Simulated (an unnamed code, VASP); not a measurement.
## HfS2 in two plane-wave programs

Wanted: the spread between two codes on one cell, functional and k mesh.

Main program and level: unnamed code; plane waves, with VASP 6.6.1 beside it; G0W0 gap at PBE.

**1. Set-up**

It takes space group P-3m1 (No. 164, trigonal). Conventional cell: a = 3.676 Å, b = 3.676 Å, c = 6.056 Å, α = 90.00°, β = 90.00°, γ = 120.00°. Nearest to Hf lie 6 S at 2.57 Å. Nearest to S lie 3 Hf at 2.57 Å. Farther neighbours and most contacts between anions are not listed.

**2. VASP: G0W0 gap, PBE**

Quasiparticle shifts depend on high empty states and on the cores, so they are the hardest test of two PAW sets.

Lines of VASP's logs that name or quote its potential files are left out.

Input file INCAR:

```
SYSTEM = HfS2
PREC = Accurate
ENCUT = 330
ISMEAR = 0
SIGMA = 0.01
LREAL = .FALSE.
GGA = PE
NBANDS = 296
LASPH = .TRUE.
ALGO = EVGW0
NELMGW = 1
ENCUTGW = 150
NOMEGA = 48
PRECFOCK = Fast
NBANDSGW = 24
LWAVE = .FALSE.
LCHARG = .FALSE.
```

Input file POSCAR:

```
HfS2
1.0
    3.6760608218      0.0000000000      0.0000000000
   -1.8380304109      3.1835620575      0.0000000000
    0.0000000000      0.0000000000      6.0555624700
Hf S
1 2
Direct
    0.0000000000      0.0000000000      0.0000000000
    0.3333333333      0.6666666667      0.2388795108
    0.6666666667      0.3333333333      0.7611204892
```

Input file KPOINTS:

```
Automatic mesh
0
Gamma
6 6 4
0 0 0
```

Potentials, in the order of the species: Hf_sv_GW and S_GW (PBE family, release 64).

Launch:

```bash
> mpirun -np 8 vasp_std
```

Numbers of over 12 decimals in the logs are rounded to 6 here.

Output:

```text
[banner, memory and clock lines left out]
running    8 mpi-ranks, on    1 nodes
 distrk:  each k-point on    8 cores,    1 groups
 distr:  one band on    1 cores,    8 groups

 POSCAR found type information on POSCAR HfS
 POSCAR found :  2 types and       3 ions
|                                                                             |
|           W    W    AA    RRRRR   N    N  II  N    N   GGGG   !!!           |
|           W    W   A  A   R    R  NN   N  II  NN   N  G    G  !!!           |
|           W    W  A    A  R    R  N N  N  II  N N  N  G       !!!           |
|           W WW W  AAAAAA  RRRRR   N  N N  II  N  N N  G  GGG   !            |
|           WW  WW  A    A  R   R   N   NN  II  N   NN  G    G                |
|           W    W  A    A  R    R  N    N  II  N    N   GGGG   !!!           |
|                                                                             |
|     For optimal performance we recommend to set                             |
|       NCORE = 2 up to number-of-cores-per-socket                            |
|     NCORE specifies how many cores store one orbital (NPAR=cpu/NCORE).      |
|     This setting can greatly improve the performance of VASP for DFT.       |
|     The default, NCORE=1 might be grossly inefficient on modern             |
|     multi-core architectures or massively parallel machines. Do your [...]  |
|     Unfortunately you need to use the default for GW and RPA                |
|     calculations (for HF NCORE is supported but not extensively tested      |
|     yet).                                                                   |
|                                                                             |

|                                                                             |
|           W    W    AA    RRRRR   N    N  II  N    N   GGGG   !!!           |
|           W    W   A  A   R    R  NN   N  II  NN   N  G    G  !!!           |
|           W    W  A    A  R    R  N N  N  II  N N  N  G       !!!           |
|           W WW W  AAAAAA  RRRRR   N  N N  II  N  N N  G  GGG   !            |
|           WW  WW  A    A  R   R   N   NN  II  N   NN  G    G                |
|           W    W  A    A  R    R  N    N  II  N    N   GGGG   !!!           |
|                                                                             |
|     The default for ENCUTGWSOFT is different in this version of VASP.       |
|     please manually set ENCUTGWSOFT =150 in the INCAR file.                 |
|                                                                             |

 LDA part: xc-table for (Slater+PW92), standard interpolation
 found WAVECAR, reading the header
 POSCAR, INCAR and KPOINTS ok, starting setup
 FFT: planning ... GRIDC
 FFT: planning ... GRID_SOFT
 FFT: planning ... GRID
 reading WAVECAR
 the WAVECAR file was read successfully
 initial charge from wavefunction

 The Fermi energy was updated, please check that it is located mid-gap
 values below the HOMO (VB) or above the LUMO (CB) will cause erroneous energies
 E-fermi :   4.5566

 calculate exact exchange contribution
 the WAVEDER file was read successfully
|                                                                             |
|           W    W    AA    RRRRR   N    N  II  N    N   GGGG   !!!           |
|           W    W   A  A   R    R  NN   N  II  NN   N  G    G  !!!           |
|           W    W  A    A  R    R  N N  N  II  N N  N  G       !!!           |
|           W WW W  AAAAAA  RRRRR   N  N N  II  N  N N  G  GGG   !            |
|           WW  WW  A    A  R   R   N   NN  II  N   NN  G    G                |
|           W    W  A    A  R    R  N    N  II  N    N   GGGG   !!!           |
|                                                                             |
|     Automatic setting of frequency mesh for GW failed. Frequency mesh       |
|     properly not suitable for determining QP energies. Consider             |
|     increasing number of kpoints.                                           |
|                                                                             |

energies w=
    0.000    0.000    0.933    0.000    1.862    0.000    2.783    0.000
    3.694    0.000    4.591    0.000    5.474    0.000    6.341    0.000
    7.191    0.000    8.025    0.000    8.845    0.000    9.651    0.000
   10.446    0.000   11.232    0.000   12.010    0.000   12.785    0.000
   13.559    0.000   14.335    0.000   15.116    0.000   15.907    0.000
   16.711    0.000   17.533    0.000   18.379    0.000   19.252    0.000
   20.161    0.000   21.111    0.000   22.112    0.000   23.173    0.000
   24.307    0.000   25.527    0.000   26.849    0.000   28.297    0.000
   29.893    0.000   31.675    0.000   33.684    0.000   35.974    0.000
   38.621    0.000   41.725    0.000   45.427    0.000   49.927    0.000
   55.527    0.000   62.691    0.000   72.183    0.000   85.345    0.000
  104.784    0.000  136.309    0.000  196.024    0.000  351.350    0.000
 responsefunction array rank=     320
 LDA part: xc-table for (Slater+PW92), standard interpolation

 allocating   6 responsefunctions rank=   320
 shmem allocating  48 responsefunctions rank=   320
 response function shared by NCSHMEM nodes    1
 Doing            6  frequencies on each core in blocks of           48
NQ=   1    0.0000    0.0000    0.0000,
|.........|.........|.........|.........|.........|.........|.........|.........
 performed       1322000 updates of chi_q(r,r)
 total number of BLAS operations       1036.51 Gflops
NQ=   2    0.1667    0.0000    0.0000,
|.........|.........|.........|.........|.........|.........|.........|.........
 performed       3923000 updates of chi_q(r,r)
 total number of BLAS operations       2823.00 Gflops
NQ=   3    0.3333    0.0000    0.0000,
|.........|.........|.........|.........|.........|.........|.........|.........
 performed       6524000 updates of chi_q(r,r)
 total number of BLAS operations       4621.71 Gflops
NQ=   4    0.5000    0.0000    0.0000,
|.........|.........|.........|.........|.........|.........|.........|.........
 performed       8372000 updates of chi_q(r,r)
 total number of BLAS operations       5865.18 Gflops
NQ=   5    0.1667    0.1667    0.0000,
|.........|.........|.........|.........|.........|.........|.........|.........
 performed      10973000 updates of chi_q(r,r)
 total number of BLAS operations       7713.16 Gflops
NQ=   6    0.3333    0.1667    0.0000,
|.........|.........|.........|.........|.........|.........|.........|.........
 performed      14000000 updates of chi_q(r,r)
 total number of BLAS operations       9792.40 Gflops
NQ=   7    0.3333    0.3333    0.0000,
|.........|.........|.........|.........|.........|.........|.........|.........
 performed      15606000 updates of chi_q(r,r)
 total number of BLAS operations      10858.50 Gflops
NQ=   8    0.0000    0.0000    0.2500,
|.........|.........|.........|.........|.........|.........|.........|.........
 performed      17212000 updates of chi_q(r,r)
 total number of BLAS operations      12015.29 Gflops
NQ=   9    0.1667    0.0000    0.2500,
|.........|.........|.........|.........|.........|.........|.........|.........
 performed      19813000 updates of chi_q(r,r)
 total number of BLAS operations      13888.16 Gflops
NQ=  10    0.0000    0.1667    0.2500,
|.........|.........|.........|.........|.........|.........|.........|.........
 performed      22385000 updates of chi_q(r,r)
 total number of BLAS operations      15740.58 Gflops
NQ=  11    0.3333    0.0000    0.2500,
|.........|.........|.........|.........|.........|.........|.........|.........
 performed      24986000 updates of chi_q(r,r)
 total number of BLAS operations      17490.68 Gflops
NQ=  12    0.0000    0.3333    0.2500,
|.........|.........|.........|.........|.........|.........|.........|.........
 performed      27558000 updates of chi_q(r,r)
 total number of BLAS operations      19221.66 Gflops
NQ=  13    0.5000    0.0000    0.2500,
|.........|.........|.........|.........|.........|.........|.........|.........
 performed      30159000 updates of chi_q(r,r)
 total number of BLAS operations      21069.64 Gflops
NQ=  14    0.1667    0.1667    0.2500,
|.........|.........|.........|.........|.........|.........|.........|.........
 performed      33186000 updates of chi_q(r,r)
 total number of BLAS operations      23177.36 Gflops
NQ=  15    0.3333    0.1667    0.2500,
|.........|.........|.........|.........|.........|.........|.........|.........
 performed      36213000 updates of chi_q(r,r)
 total number of BLAS operations      25285.07 Gflops
NQ=  16   -0.1667    0.5000    0.2500,
|.........|.........|.........|.........|.........|.........|.........|.........
 performed      39240000 updates of chi_q(r,r)
 total number of BLAS operations      27392.79 Gflops
NQ=  17    0.3333    0.3333    0.2500,
|.........|.........|.........|.........|.........|.........|.........|.........
 performed      41017000 updates of chi_q(r,r)
 total number of BLAS operations      28572.02 Gflops
NQ=  18    0.0000    0.0000    0.5000,
|.........|.........|.........|.........|.........|.........|.........|.........
 performed      42339000 updates of chi_q(r,r)
 total number of BLAS operations      29524.22 Gflops
NQ=  19    0.1667    0.0000    0.5000,
|.........|.........|.........|.........|.........|.........|.........|.........
 performed      44940000 updates of chi_q(r,r)
 total number of BLAS operations      31422.15 Gflops
NQ=  20    0.3333    0.0000    0.5000,
|.........|.........|.........|.........|.........|.........|.........|.........
 performed      47541000 updates of chi_q(r,r)
 total number of BLAS operations      33124.30 Gflops
NQ=  21    0.5000    0.0000    0.5000,
|.........|.........|.........|.........|.........|.........|.........|.........
 performed      49389000 updates of chi_q(r,r)
 total number of BLAS operations      34350.67 Gflops
NQ=  22    0.1667    0.1667    0.5000,
|.........|.........|.........|.........|.........|.........|.........|.........
 performed      51990000 updates of chi_q(r,r)
 total number of BLAS operations      36223.55 Gflops
NQ=  23    0.3333    0.1667    0.5000,
|.........|.........|.........|.........|.........|.........|.........|.........
 performed      55017000 updates of chi_q(r,r)
 total number of BLAS operations      38317.00 Gflops
NQ=  24    0.3333    0.3333    0.5000,
|.........|.........|.........|.........|.........|.........|.........|.........
 performed      56623000 updates of chi_q(r,r)
 total number of BLAS operations      39520.53 Gflops
 resolving degeneracies of screened two electron integrals

 calculate QP shifts <psi_nk| G(iteration)W_0 |psi_nk>: iteration 1
 entering main loop
```

OUTCAR, selected parts (step 2):

```text
ion  position               nearest neighbor table
   1  0.000  0.000  0.000-   2 2.57   3 2.57   2 2.57   3 2.57   3 2.57   2 2.57
   2  0.333  0.667  0.239-   1 2.57   1 2.57   1 2.57
   3  0.667  0.333  0.761-   1 2.57   1 2.57   1 2.57

  LATTYP: Found a hexagonal cell.
 ALAT       =     3.6760608218
 C/A-ratio  =     1.6472965937

 Subroutine GETGRP returns: Found 12 space group operations
 (whereof 12 operations were pure point group operations)

The static configuration has the point symmetry D_3d.

 Found     24 irreducible k-points:

   k-points           NKPTS =     24   k-points in BZ     NKDIM =    144   number of bands    NBANDS=    296

   dimension x,y,z NGX =    24 NGY =   24 NGZ =   36
   dimension x,y,z NGXF=    48 NGYF=   48 NGZF=   72

   ENCUT  =  330.0 eV  24.25 Ry    4.92 a.u.   5.44  5.44  8.97*2*pi/ulx,y,z

   NELECT =      24.0000    total number of electrons

  energy-cutoff  :      330.00
  volume of cell :       70.87
      direct lattice vectors                 reciprocal lattice vectors
     3.676060822  0.000000000  0.000000000     0.272030320  0.157056778  0.000000000
    -1.838030411  3.183562058  0.000000000     0.000000000  0.314113556  0.000000000
     0.000000000  0.000000000  6.055562470     0.000000000  0.000000000  0.165137426

 k-points in reciprocal lattice and weights: Automatic mesh
   0.00000000  0.00000000  0.00000000       0.007
   0.16666667  0.00000000  0.00000000       0.042
   0.33333333  0.00000000  0.00000000       0.042
   0.50000000  0.00000000  0.00000000       0.021
   0.16666667  0.16666667  0.00000000       0.042
   0.33333333  0.16666667  0.00000000       0.083
   0.33333333  0.33333333  0.00000000       0.014
   0.00000000  0.00000000  0.25000000       0.014
   0.16666667  0.00000000  0.25000000       0.042
[...]
0.33333333  0.16666667  0.50000000       0.083
   0.33333333  0.33333333  0.50000000       0.014

 E-fermi :   4.5566

 QP shifts <psi_nk| G(iteration)W_0 |psi_nk>: iteration 1
 for sc-GW calculations column KS-energies equals QP-energies in previous step
 and V_xc(KS)=  KS-energies - (<T + V_ion + V_H > + <T+V_H+V_ion>^1  + <V_x>^1)
 k-point   1 :       0.0000    0.0000    0.0000
  band No.  KS-energies  QP-energies   sigma(KS)   V_xc(KS)     V^pw_x(r,r')   Z            occupation Imag(sigma)
    ...
      9       1.3043       0.5198     -14.2714     -13.2247     -16.4611       0.7494       2.0000       0.4086
     10       3.9126       3.1747     -14.5883     -13.6205     -15.9170       0.7624       2.0000       0.2386
     11       3.9126       3.1747     -14.5883     -13.6205     -15.9170       0.7624       2.0000       0.2386
     12       3.9556       3.2014     -14.3233     -13.3275     -15.7447       0.7573       2.0000       0.2598
     13       5.9703       6.5950     -12.0454     -12.8549      -7.6684       0.7717       0.0000      -0.3365
     14       5.9703       6.5950     -12.0454     -12.8549      -7.6684       0.7717       0.0000      -0.3365
     15       6.6079       7.1767     -11.6986     -12.4407      -7.1726       0.7664       0.0000      -0.3845
     16       9.2992       9.4764      -9.3385      -9.5600      -5.0430       0.8002       0.0000      -0.3262
    ...

 k-point   2 :       0.1667    0.0000    0.0000
  band No.  KS-energies  QP-energies   sigma(KS)   V_xc(KS)     V^pw_x(r,r')   Z            occupation Imag(sigma)
    ...
      9       1.4516       0.6621     -14.3358     -13.2823     -16.5108       0.7494       2.0000       0.3995
     10       2.4043       1.5924     -13.7902     -12.7185     -15.4507       0.7576       2.0000       0.3151
     11       3.3377       2.6118     -14.2364     -13.2823     -15.5787       0.7609       2.0000       0.2524
     12       3.9271       3.1863     -14.3735     -13.3934     -15.8415       0.7559       2.0000       0.2623
     13       5.8763       6.4192     -11.7872     -12.4895      -7.5947       0.7730       0.0000      -0.3196
     14       6.6851       7.3036     -12.3726     -13.1792      -7.8422       0.7668       0.0000      -0.3777
     15       7.0511       7.6461     -11.9558     -12.7332      -7.3774       0.7653       0.0000      -0.4028
     16       8.9595       9.5878     -11.8526     -12.6576      -7.5795       0.7806       0.0000      -0.3488
    ...

 k-point   3 :       0.3333    0.0000    0.0000
  band No.  KS-energies  QP-energies   sigma(KS)   V_xc(KS)     V^pw_x(r,r')   Z            occupation Imag(sigma)
    ...
      9       1.0845       0.1485     -13.0495     -11.8080     -15.4059       0.7540       2.0000       0.4748
     10       1.6256       0.8370     -14.3812     -13.3287     -16.5482       0.7493       2.0000       0.3927
     11       2.8051       1.9962     -14.1397     -13.0728     -15.8193       0.7582       2.0000       0.2956
     12       3.0490       2.2674     -13.8459     -12.8085     -15.5398       0.7535       2.0000       0.3083
     13       5.4521       5.9112     -11.5587     -12.1509      -7.6627       0.7752       0.0000      -0.2843
     14       7.5194       8.2310     -12.5883     -13.5224      -7.5451       0.7618       0.0000      -0.4575
     15       7.7813       8.4515     -12.3910     -13.2698      -7.3848       0.7627       0.0000      -0.4723
     16       9.7876      10.4583     -12.2115     -13.0714      -7.6588       0.7799       0.0000      -0.4050
    ...

 k-point   4 :       0.5000    0.0000    0.0000
  band No.  KS-energies  QP-energies   sigma(KS)   V_xc(KS)     V^pw_x(r,r')   Z            occupation Imag(sigma)
    ...
      9       1.6067       0.8220     -14.3289     -13.2801     -16.5041       0.7482       2.0000       0.3962
     10       1.6558       0.8576     -13.4671     -12.4040     -15.5299       0.7508       2.0000       0.4105
     11       2.2386       1.3349     -13.4607     -12.2573     -15.5573       0.7510       2.0000       0.3818
     12       2.7333       1.8807     -14.1886     -13.0617     -16.0183       0.7566       2.0000       0.3089
     13       5.2807       5.7086     -11.5460     -12.0982      -7.7856       0.7749       0.0000      -0.2688
     14       7.9037       8.6852     -12.9413     -13.9735      -7.6075       0.7571       0.0000      -0.4994
     15       7.9104       8.5783     -12.5275     -13.4042      -7.3162       0.7618       0.0000      -0.4777
     16      10.2001      10.7100     -11.1216     -11.7744      -6.3277       0.7809       0.0000      -0.4846
    ...

[... 4 further parts left out ...]
```

**Rerun on a finer frequency grid**

Before these numbers are used, one warning in the log of VASP's run of step 2 needs an answer:

```text
 -----------------------------------------------------------------------------
|                                                                             |
|           W    W    AA    RRRRR   N    N  II  N    N   GGGG   !!!           |
|           W    W   A  A   R    R  NN   N  II  NN   N  G    G  !!!           |
|           W    W  A    A  R    R  N N  N  II  N N  N  G       !!!           |
|           W WW W  AAAAAA  RRRRR   N  N N  II  N  N N  G  GGG   !            |
|           WW  WW  A    A  R   R   N   NN  II  N   NN  G    G                |
|           W    W  A    A  R    R  N    N  II  N    N   GGGG   !!!           |
|                                                                             |
|     Automatic setting of frequency mesh for GW failed. Frequency mesh       |
|     properly not suitable for determining QP energies. Consider             |
|     increasing number of kpoints.                                           |
|                                                                             |
 -----------------------------------------------------------------------------
```

NOMEGA = 48 has to cover frequencies up to 351 eV, and near 10 eV its points are 0.79 eV apart. Its first step, 0.93 eV, is too large beside a starting gap of 1.20 eV. The warning suggests more k points, but the grid itself can be refined on the same mesh. A coarse grid also brings a wide broadening, because the default CSHIFT goes as OMEGAMAX/NOMEGA, and that shifts the quasiparticle levels.

The rerun takes more frequencies, sets the end of the grid's dense part (OMEGAMAX), and fixes CSHIFT so that grid and broadening can be tested one at a time. After a fresh ground state and empty bands, the GW step runs with these changes:

```diff
-NOMEGA = 48
+NOMEGA = 384
+MAXMEM = 1400
+OMEGAMAX = 30
+CSHIFT = 0.2
```

MAXMEM only caps each rank's memory. One finer run alone wouldn't show convergence, so it is part of a series:

| run | NOMEGA | OMEGAMAX (eV) | CSHIFT (eV) | spacing near 10 eV (eV) | grid warning | gap (eV) |
| --- | --- | --- | --- | --- | --- | --- |
| first run | 48 | default | default | 0.79 | yes | 2.410 |
| the same again | 48 | default | default | 0.79 | yes | 2.410 |
| test | 192 | 30 | 0.4 | 0.31 | no | 2.205 |
| test | 192 | 30 | 0.2 | 0.31 | no | 2.184 |
| rerun | 384 | 30 | 0.2 | 0.15 | no | 2.182 |

Doubling the grid from 192 to 384 points moves the gap by 3 meV, and the warning is gone. Halving the broadening from 0.4 to 0.2 eV moves it by 21 meV. The rerun is thus converged in the frequency integration to about 0.02 eV. Differences are taken before rounding. The first run was on 8 MPI ranks of AMD EPYC 7R43 (Zen 3), shared host. The new runs used another build of VASP 6.6.1, on 8 MPI ranks of AMD EPYC (Zen 4) in a virtual machine, shared host.

The quasiparticle gap on this mesh is 2.18 eV, not 2.41 eV: the first grid put it 0.23 eV (10 %) too high. The smallest direct gap goes from 3.21 to 2.96 eV. Anything else that rests on VASP's first quasiparticle levels still carries the first grid's error. The reruns keep the bands, response cutoff and k mesh of the first, so they say nothing about convergence in those.

(Continued in part 2 of 2.)

[Lines on the potential files, build, host, timing and source positions are cut from VASP's logs without a mark.]

[Logs are printed without paths, hosts, clocks, repeated set-up lines and the standing remarks that a program may print on its own settings, such as how far it seeks lower states.]

[Hosts, paths, dates, database ids (printed as entryN), source tags and the programs' standing remarks are cut or masked in the printed files.]
